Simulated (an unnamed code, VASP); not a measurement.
# PtS2 in two plane-wave programs, part 2 of 3

Wanted: the spread between two codes on one cell, functional and k mesh. The cell is taken from a series of runs on this material, whose earlier steps may have relaxed, scaled, displaced or heated it; both programs get it as it stands.

VASP 6.6.1 and the unnamed code.

So far: Set-up; VASP: zone-centre phonons, PBEsol, pair 1.

### Step 3. The unnamed code: zone-centre phonons, PBEsol, pair 1

Level of this step: the unnamed code beside VASP: Kohn-Sham DFT, plane waves, PBEsol (unnamed code).

The unnamed code runs on its PAW soft_1 files.

The same cell, functional and mesh now go to the unnamed code, which takes its cutoff from its data sets.

Input file input.yaml:

```yaml
crystal:
  lattice:
    - [3.5004901983, 0.0, 0.0]
    - [-1.7502450992, 3.0621347853, 0.0]
    - [0.0, 0.0, 29.504]
  atoms:
    - { symbol: Pt, position: [0.0, 0.0, 0.3389370933] }
    - { symbol: S, position: [0.3322278374, 0.6644556748, 0.3805322136] }
    - { symbol: S, position: [0.6677721626, 0.3355443252, 0.297341973] }
  periodic: [true, true, false]
kpoints:
  mp_grid: { grid: [9, 9, 1] }
hamiltonian:
  xc: pbesol
  pseudopotentials: { kind: paw, paw: { folder: soft_1 }, xc_functional: pbe }
scf:
  occupations: { method: fixed }
output:
  eigenvalues: true
phonons:
  method: dfpt
```

On the command line:

```
dft run input.yaml --threads 4 --pin off --max-ram 16384MiB --backend cpu --events-out ev --progress --plain --runs-dir out
```

Numbers of over 12 decimals in the logs are rounded to 6 here.

Output:

```text
Warning: crystal.symmetry: narrowed to the stabiliser of the run's FFT grids — unitary ops 4 → 2. A phonons.method: dfpt run fills in the rows of the dynamical matrix that it does not solve by its symmetry operations, which is exact only for operations that map its FFT grids onto themselves: filled in by any other, the frequencies could depend on the order in which like atoms are typed, or, by more than the grids' own error, on where the crystal sits among the grids' points. Excluded: 2 operations. The run can therefore solve more perturbations, solve them on more k-points, or both, and cost more. [rest of the remark cut]
Engine: dft, aarch64-unknown-linux-gnu
Pseudopotentials: kind: paw
Pseudopotential: Pt, paw, valence charge 18, recommended cutoff 420 eV (normal), soft_1/Pt.paw
Pseudopotential: S, paw, valence charge 6, recommended cutoff 420 eV (normal), soft_1/S.paw
Functional definition: PBEsol
  exchange = pbesol_x
  correlation = pbesol_c
Crystal: 3 atoms, lattice volume = 316.253 Å³
Basis set: ecut = 420 eV, 6145 PW (Γ), exchange–correlation on 48×48×400 points (8 copies of the dense FFT grid, shifted against one another)
Bands: 19, of which v1, the nominal top of the filled ones, is band 15 counted from 1 (14 counted from 0)
Symmetry: 4 space group operations
k-points: 25 of 81 (irreducible under 2 space group operations, time reversal used)
Non-local potential: Pt, projectors of the file, l = 0: 3, l = 1: 2, l = 2: 2, l = 3: 1
Non-local potential: S, projectors of the file, l = 0: 2, l = 1: 2, l = 2: 1
PAW form: soft (Blöchl's): semilocal exchange-correlation on the pseudo side does not see the compensation charge
PAW frozen core: Pt, regenerated for the run's functional, and the local potential with it (the file was generated under x = pbe(κ = 0.804, μ = 0.219515), c = pbe(β = 0.066725))
PAW frozen core: S, regenerated for the run's functional, and the local potential with it (the file was generated under x = pbe(κ = 0.804, μ = 0.219515), c = pbe(β = 0.066725))
PAW one-centre angular grid: Pt, 590 points (default); XC on 64 Gauss nodes
PAW one-centre angular grid: S, 110 points (default); XC on 64 Gauss nodes
Initial density: superposition of atomic densities (neutral atoms: chi_scale 0, normalization atom)
Initial wavefunctions: pseudopotential atomic-orbital guess
Functional: x = pbesol(κ = 0.804, μ = 0.123457), c = pbesol(β = 0.046)
SCF iter   1: F=—  HF=-14157.724118 eV  |F-HF|=—  |Δ(HF+E_count)|=         —  Δρ=4.21e-2  dr2=6.60e0  ethr=3.10e-3  ⟨swp⟩=7.8  Hψ=3112  notcnv=0  defer=49
preconditioner: auto → none  [insulator: Δε(μ)=1.788 eV  Ē_g=9.403 eV  n_scr=16 (ndim 8)  ℏωp=9.8 eV  f_vac=0.785  ε∞_Penn≈2.1]
SCF iter   2: F=—  HF=-14158.599384 eV  |F-HF|=—  |Δ(HF+E_count)|=   8.75e-1  Δρ=4.08e-2  dr2=1.06e1  ethr=3.10e-3  ⟨swp⟩=5.9  Hψ=1864  notcnv=0  defer=50
SCF iter   3: F=—  HF=-14156.458634 eV  |F-HF|=—  |Δ(HF+E_count)|=    2.14e0  Δρ=1.14e-2  dr2=3.88e-1  ethr=3.10e-3  ⟨swp⟩=4.9  Hψ=1595  notcnv=0  defer=50
SCF iter   4: F=—  HF=-14156.384147 eV  |F-HF|=—  |Δ(HF+E_count)|=   7.45e-2  Δρ=2.61e-3  dr2=2.22e-2  ethr=1.29e-3  ⟨swp⟩=3.7  Hψ=1156  notcnv=0  defer=50
SCF iter   5: F=—  HF=-14156.378981 eV  |F-HF|=—  |Δ(HF+E_count)|=   5.17e-3  Δρ=4.84e-4  dr2=9.43e-4  ethr=7.39e-5  ⟨swp⟩=3.9  Hψ=1139  notcnv=0  defer=50
SCF iter   6: F=—  HF=-14156.378853 eV  |F-HF|=—  |Δ(HF+E_count)|=   1.28e-4  Δρ=1.38e-4  dr2=1.51e-4  ethr=3.14e-6  ⟨swp⟩=3.5  Hψ=1187  notcnv=0  defer=50
SCF iter   7: F=—  HF=-14156.378815 eV  |F-HF|=—  |Δ(HF+E_count)|=   3.79e-5  Δρ=3.68e-5  dr2=5.19e-6  ethr=5.04e-7  ⟨swp⟩=3.0  Hψ=840  notcnv=0  defer=50
SCF iter   8: F=—  HF=-14156.378824 eV  |F-HF|=—  |Δ(HF+E_count)|=   8.39e-6  Δρ=6.86e-6  dr2=1.51e-7  ethr=1.73e-8  ⟨swp⟩=3.4  Hψ=1141  notcnv=0  defer=50
SCF iter   9: F=—  HF=-14156.378784 eV  |F-HF|=—  |Δ(HF+E_count)|=   4.01e-5  Δρ=2.50e-6  dr2=2.36e-8  ethr=5.02e-10  ⟨swp⟩=3.7  Hψ=1067  notcnv=0  defer=50
SCF iter  10: F=—  HF=-14156.378784 eV  |F-HF|=—  |Δ(HF+E_count)|=   3.42e-9  Δρ=5.48e-7  dr2=1.49e-9  ethr=7.88e-11  ⟨swp⟩=3.3  Hψ=988  notcnv=0  defer=50
SCF iter  11: F=-14156.378784 eV  HF=-14156.378784 eV  |F-HF|=4.73e-11  |Δ(HF+E_count)|=  3.27e-10  Δρ=9.70e-8  dr2=3.90e-11  ethr=1.00e-12  ⟨swp⟩=25.9  Hψ=6903  notcnv=0
SCF 1 converged in 11 iterations: F = -14156.378784 eV  dr2 = 3.90e-11
  greatest PAW one-centre occupation: 1.000 electrons in one spin orbital (limit 2), on the Pt atom at site 0 (counted from 0), in its partial waves of l = 0
DFPT response loops at Γ: preconditioner auto → none (the input reference at scf.mixing.eps_inf says where Resta's filter doesn't serve); β = 0.50; Broyden in place of MSR1
SCF converged after 11 iterations
Free energy (F): -14156.378784 eV
Harris-Foulkes:  -14156.378784 eV  (|F-HF|=4.73e-11)
Internal energy: -14156.378784 eV  (E = F + TS)
E sigma→0 (E₀):  -14156.378784 eV
Fermi energy:    -6.370893 eV
--- Per-component energies (eV) ---
  E_band       = -811.187228
  E_kinetic    = 806.339114
  E_local      = -50351.681162  (includes V_loc(G=0)·N_el)
  E_nonlocal   = 275.658471
  E_hartree    = 24616.593670
  E_xc         = -406.551048
  E_vxc        = -435.408815  (∫ρ·V_xc dr)
  E_paw        = -10530.078962  (= ΣΔE_a)
  E_vpaw       = -339.283891  (= ΣTr[D̂ρ^β])
  E_aug_tail   = 0.001109  (compensation charges beyond the density's cutoff)
  E_ewald      = 21432.929094
  E_core_change = 0.410930  (= ΣΔE_core)
  E_smearing   = -0.000000  (= −TS)
  E_closure    = 0.000000  (closes the sum)
  Σ components = -14156.378784   (vs F -14156.378784, Δ=0.00e0)
--- Band table (eV; the first three rows and the last of 25) ---
  k-point 0: bands = [... 11 lower, -7.1753, -7.0987, -6.6358, -6.5640, -3.0105, -3.0097, -0.8292, -0.6384]
  k-point 1: bands = [... 11 lower, -7.7905, -6.8639, -6.5006, -6.3936, -3.7526, -3.2173, -0.4813, -0.2667]
  k-point 2: bands = [... 11 lower, -8.3920, -6.6368, -6.6034, -6.4955, -4.5585, -3.4663, 0.0457, 0.3084]
  k-point 24: bands = [... 11 lower, -8.4124, -7.9873, -7.5016, -6.4509, -4.4619, -3.6713, 0.4631, 1.0921]
--- Phonons (Γ-DFPT): 9 representative perturbations + reference, on 25 of 81 k-points (Σ response iterations 47) ---
  ASR residual: 2.670e-4 → 0.000e0 eV/Å²; symmetrization residual: 7.027e-6 eV/Å²
  The last average, over the group as it would stand without the narrowing to the FFT grids, took up to 4.600e-6 eV/Å² of the zone centre's force constants
  ASR residual per site (eV/Å²): 2.67e-4 4.68e-5 5.06e-5
  Γ frequencies (cm⁻¹): 0.00 0.00 0.00 299.93 301.72 322.08 325.33 325.72 337.40
  non-analytic LO–TO correction: not included (Born effective charges unavailable; polar crystals: no LO–TO splitting at Γ)
```

Run time: 44 s. Hardware: 4 threads of Arm Neoverse V2, shared host; peak memory 0.94 GiB.

Reading the cycles: dr2 is the Hartree energy of the density residual (eV), the measure of convergence; HF is the Harris–Foulkes estimate of the energy, which meets the free energy F at convergence.

### Step 4. Side by side

Known differences besides the potentials themselves: fixed occupations in the unnamed code, narrow Gaussian smearing in VASP; the unnamed code cuts the interaction across the vacuum, VASP repeats the sheet with a dipole correction (LDIPOL); the data sets hold 30 valence electrons in the unnamed code (on its PAW soft_1 files) and 22 in VASP; the cutoff is 420 eV in the unnamed code and 500 eV in VASP; the unnamed code makes its cores anew for this functional, VASP keeps those of its PBE data sets. Total energies have different zeros and are not compared.

The two programs side by side:

```
             quantity  unnamed  VASP  difference
optical mode 1 (cm⁻¹)   299.9  299.3     +0.20 %
optical mode 2 (cm⁻¹)   301.7  301.2     +0.18 %
optical mode 3 (cm⁻¹)   322.1  322.4     -0.11 %
optical mode 4 (cm⁻¹)   325.3  325.6     -0.08 %
optical mode 5 (cm⁻¹)   325.7  328.7     -0.92 %
optical mode 6 (cm⁻¹)   337.4  338.0     -0.19 %
```

Modes are paired by rising frequency, not by their patterns, so a pair may set unlike modes beside each other; they are those without the splitting of longitudinal modes. Where the cell holds vacuum, a pressure given here is an average over it and none of the material.

### Step 5. VASP: zone-centre phonons, PBEsol, pair 2

Second derivatives magnify differences that forces hide, and they need a tight electronic threshold.

Input file INCAR:

```
SYSTEM = PtS2
PREC = Accurate
ENCUT = 500
EDIFF = 1E-08
NELM = 120
ISMEAR = 0
SIGMA = 0.01
LREAL = .FALSE.
ALGO = Normal
GGA = PS
NBANDS = 17
LASPH = .TRUE.
LORBIT = 11
LWAVE = .FALSE.
LCHARG = .FALSE.
ISIF = 2
LDIPOL = .TRUE.
IDIPOL = 3
DIPOL = 0.5 0.5 0.339
LVHAR = .TRUE.
IBRION = 8
GGA_COMPAT = .FALSE.
EFERMI = MIDGAP
NELMDL = -8
KPAR = 2
```

Input file POSCAR:

```
PtS2
1.0
    3.5358486852      0.0000000000      0.0000000000
   -1.7679243426      3.0315134374      0.0000000000
    0.0000000000      0.0000000000     29.5040000000
Pt S
1 2
Direct
    0.0000000000      0.0000000000      0.3389370933
    0.3344517858      0.6689035715      0.3805321802
    0.6655482142      0.3310964285      0.2973420064
```

Input file KPOINTS:

```
Automatic mesh
0
Gamma
9 9 1
0 0 0
```

Potentials, in the order of the species: Pt and S (PBE family, release 64).

On the command line:

```
mpirun -np 2 vasp_std
```

Output:

```text
[banner, memory and clock lines left out]
running    2 mpi-ranks, on    1 nodes
[...]
[... a notice as in an earlier step ...]

 LDA part: xc-table for (Slater+PW92), standard interpolation
 POSCAR, INCAR and KPOINTS ok, starting setup
[...]
entering main loop
       N       E                     dE             d eps       ncg     rms          rms(c)
DAV:   1     0.176079519950E+03    0.17608E+03   -0.69635E+03   850   0.890E+02
DAV:   2     0.162386049883E+01   -0.17446E+03   -0.16411E+03  1421   0.166E+02
DAV:   3    -0.179558778332E+02   -0.19580E+02   -0.19396E+02  1101   0.710E+01
DAV:   4    -0.183088078888E+02   -0.35293E+00   -0.35228E+00  1188   0.114E+01
[...]
DAV:  35    -0.169365179983E+02   -0.43889E-07   -0.13102E-10   846   0.537E-05    0.342E-05
DAV:  36    -0.169365180161E+02   -0.17771E-07    0.12246E-10   873   0.293E-05    0.133E-05
DAV:  37    -0.169365180247E+02   -0.86518E-08    0.15058E-10   835   0.238E-05
   1 F= -.16936518E+02 E0= -.16936518E+02  d E =0.000000E+00
[...]
RMM:  12    -0.968752656719E-01   -0.63836E-07   -0.99098E-09  1612   0.180E-05    0.517E-06
RMM:  13    -0.968752889105E-01   -0.23239E-07    0.20063E-09  1509   0.177E-05    0.121E-06
RMM:  14    -0.968752941014E-01   -0.51909E-08    0.17529E-08  1529   0.114E-05    0.865E-07
 first order change of Fermi-energy   0.57035E+00
 force on displaced ion       2 direction 2 :   0.000 -10.057  -0.033
 Linear response progress:
  Degree of freedom:   6/  6
       N       E                     dE             d eps       ncg     rms          rms(c)
RMM:   1    -0.152907672618E+00   -0.15291E+00   -0.34979E-02  2226   0.207E+00
RMM:   2    -0.138205296414E+00    0.14702E-01   -0.64840E-03  1500   0.503E-01    0.320E-01
RMM:   3    -0.136217698814E+00    0.19876E-02   -0.15456E-02  1574   0.468E-01    0.268E-01
RMM:   4    -0.134231837913E+00    0.19859E-02   -0.19775E-03  1477   0.206E-01    0.122E-01
[...]
RMM:  25    -0.134720530183E+00   -0.37536E-07    0.55490E-09  1476   0.124E-05    0.229E-07
RMM:  26    -0.134720542605E+00   -0.12423E-07    0.10019E-08  1377   0.118E-05    0.132E-07
RMM:  27    -0.134720544753E+00   -0.21480E-08    0.37972E-09  1276   0.117E-05    0.113E-07
 first order change of Fermi-energy  -0.17899E+00
 force on displaced ion       2 direction 3 :  -0.000  -0.034 -11.581
 Linear response finished
```

From OUTCAR (step 5):

```text
  Total        0.0412284      0.4722241     -0.0844299      0.0000000     -0.0004018      0.0000000
  in kB        0.2088687      2.3923495     -0.4277330      0.0000000     -0.0020357      0.0000000
  external PRESSURE =       0.7244951 kB  Pullay stress =       0.0000000 kB

 POSITION                                       TOTAL-FORCE (eV/Angst)
 -----------------------------------------------------------------------------------
      0.00000      0.00000     10.00000        -0.000000      0.000000      0.000000
      0.00000      2.02779     11.22722        -0.000000     -0.000140     -0.022309
      1.76792      1.00372      8.77278         0.000000      0.000140      0.022309
 -----------------------------------------------------------------------------------
    total drift:                                0.000000      0.000000     -0.000018

[... 1 part as in an earlier step ...]

[... 1 further part left out ...]
```

### Step 6. The unnamed code: zone-centre phonons, PBEsol, pair 2

The same cell, functional and mesh now go to the unnamed code, which takes its cutoff from its data sets.

The cell is taken from a series of runs on this material, whose earlier steps may have relaxed, scaled, displaced or heated it; both programs get it as it stands.

input.yaml, the sections that differ from step 3:

```yaml
crystal:
  lattice:
    - [3.5358486852, 0.0, 0.0]
    - [-1.7679243426, 3.0315134374, 0.0]
    - [0.0, 0.0, 29.504]
  atoms:
    - { symbol: Pt, position: [0.0, 0.0, 0.3389370933] }
    - { symbol: S, position: [0.3344517858, 0.6689035715, 0.3805321802] }
    - { symbol: S, position: [0.6655482142, 0.3310964285, 0.2973420064] }
  periodic: [true, true, false]
# kpoints, hamiltonian, scf, output, phonons: as in step 3
```

On the command line:

```
dft run input.yaml --threads 4 --pin off --max-ram 16384MiB --backend cpu --events-out ev --progress --plain --runs-dir out
```

Output:

```text
[...]
Crystal: 3 atoms, lattice volume = 316.253 Å³
Basis set: ecut = 420 eV, 6145 PW (Γ), exchange–correlation on 48×48×400 points (8 copies of the dense FFT grid, shifted against one another)
Bands: 19, of which v1, the nominal top of the filled ones, is band 15 counted from 1 (14 counted from 0)
Symmetry: 4 space group operations
[...]
k-point 2: bands = [... 11 lower, -8.3508, -6.6636, -6.6409, -6.4381, -4.5377, -3.4743, 0.0354, 0.3199]
  k-point 24: bands = [... 11 lower, -8.5019, -7.9413, -7.5093, -6.4567, -4.4358, -3.7455, 0.5507, 1.0974]
[...]
ASR residual: 3.645e-4 → 0.000e0 eV/Å²; symmetrization residual: 8.410e-6 eV/Å²
[...]
ASR residual per site (eV/Å²): 3.65e-4 3.68e-5 4.37e-5
  Γ frequencies (cm⁻¹): 0.00 0.00 0.00 299.89 301.76 322.09 325.15 325.90 337.40
[...]
[key lines of the parts left out:]
SCF converged after 11 iterations
Free energy (F): -14156.378785 eV
Fermi energy:    -6.365492 eV
```

It took 44 s on 4 threads of Arm Neoverse V2, shared host; peak memory 0.95 GiB.

### Step 7. Differences

What differs besides the data sets and the points named for the pairs above, as far as they apply: the data sets hold 30 valence electrons in the unnamed code (on its PAW soft_1 files) and 22 in VASP. Total energies have different zeros and are not compared.

Compared:

```
             quantity  unnamed  VASP  difference
optical mode 1 (cm⁻¹)   299.9  299.3     +0.19 %
optical mode 2 (cm⁻¹)   301.8  301.2     +0.17 %
optical mode 3 (cm⁻¹)   322.1  322.3     -0.08 %
optical mode 4 (cm⁻¹)   325.1  325.6     -0.14 %
optical mode 5 (cm⁻¹)   325.9  328.8     -0.88 %
optical mode 6 (cm⁻¹)   337.4  338.0     -0.18 %
```

Modes are paired by rising frequency, not by their patterns, so a pair may set unlike modes beside each other; they are those without the splitting of longitudinal modes. Where the cell holds vacuum, a pressure given here is an average over it and none of the material.

### A check: the dipole correction in a response run

The input of VASP's phonon run in step 5 combines linear response (IBRION = 8) with the dipole correction (LDIPOL). VASP doesn't warn of that, but in this version the combination can spoil the modes that move atoms along the normal.

The rerun leaves the dipole correction out. Changes to INCAR:

```diff
-LDIPOL = .TRUE.
-IDIPOL = 3
-DIPOL = 0.5 0.5 0.339
-LVHAR = .TRUE.
-KPAR = 2
+KPAR = 4
```

KPAR shares the k points among the ranks. Before and after:

| run | LDIPOL |
| --- | --- |
| first run | on |
| rerun | off |
| finite displacements | on |

The modes in cm⁻¹, with imaginary ones negative and each column sorted, so that a row need not be the same vibration throughout:

| no. | first run | rerun | finite displacements | unnamed code, unchanged |
| --- | --- | --- | --- | --- |
| 1 | -3.0 | 0.0 | -0.1 | 0.0 |
| 2 | 0.0 | 0.0 | 0.0 | 0.0 |
| 3 | 0.0 | 0.0 | 0.0 | 0.0 |
| 4 | 299.3 | 299.3 | 299.4 | 299.9 |
| 5 | 301.2 | 301.2 | 301.2 | 301.8 |
| 6 | 322.3 | 322.3 | 322.4 | 322.1 |
| 7 | 325.6 | 325.5 | 325.5 | 325.1 |
| 8 | 328.8 | 326.8 | 326.7 | 325.9 |
| 9 | 338.0 | 337.7 | 337.5 | 337.4 |

Finite displacements (IBRION = 6) are an independent check, and do work with the dipole correction. Row by row, the rerun and that check differ by at most 0.2 cm⁻¹. The first run was on 2 MPI ranks of Intel Xeon Platinum 8375C at 2.90GHz (Ice Lake), shared host. The new runs used another build of VASP 6.6.1, on 4 MPI ranks of AMD EPYC (Zen 3) in a virtual machine, shared host.

Other runs of this study shared this setting, and were rerun too (modes are numbered from the lowest):

| run | quantity | first | rerun |
| --- | --- | --- | --- |
| PBEsol phonon run, first cell vector 3.500 Å | mode 1 (cm⁻¹) | -3.0 | 0.0 |
|  | mode 8 (cm⁻¹) | 328.7 | 326.6 |

Row by row, the first run and the rerun differ by at most 3.0 cm⁻¹. Row by row, the rerun and the unnamed code differ by at most 0.9 cm⁻¹. The other numbers above are still those of the first settings.

(Part 2 of 3 ends here.)

[Lines on the potential files, build, host, timing and source positions are cut from VASP's logs without a mark.]

[Logs are printed without paths, hosts, clocks, repeated set-up lines and the standing remarks that a program may print on its own settings, such as how far it seeks lower states.]

[Hosts, paths, dates, database ids (printed as entryN), source tags and the programs' standing remarks are cut or masked in the printed files.]

[VASP runs that did not converge can be left out without a line of their own.]
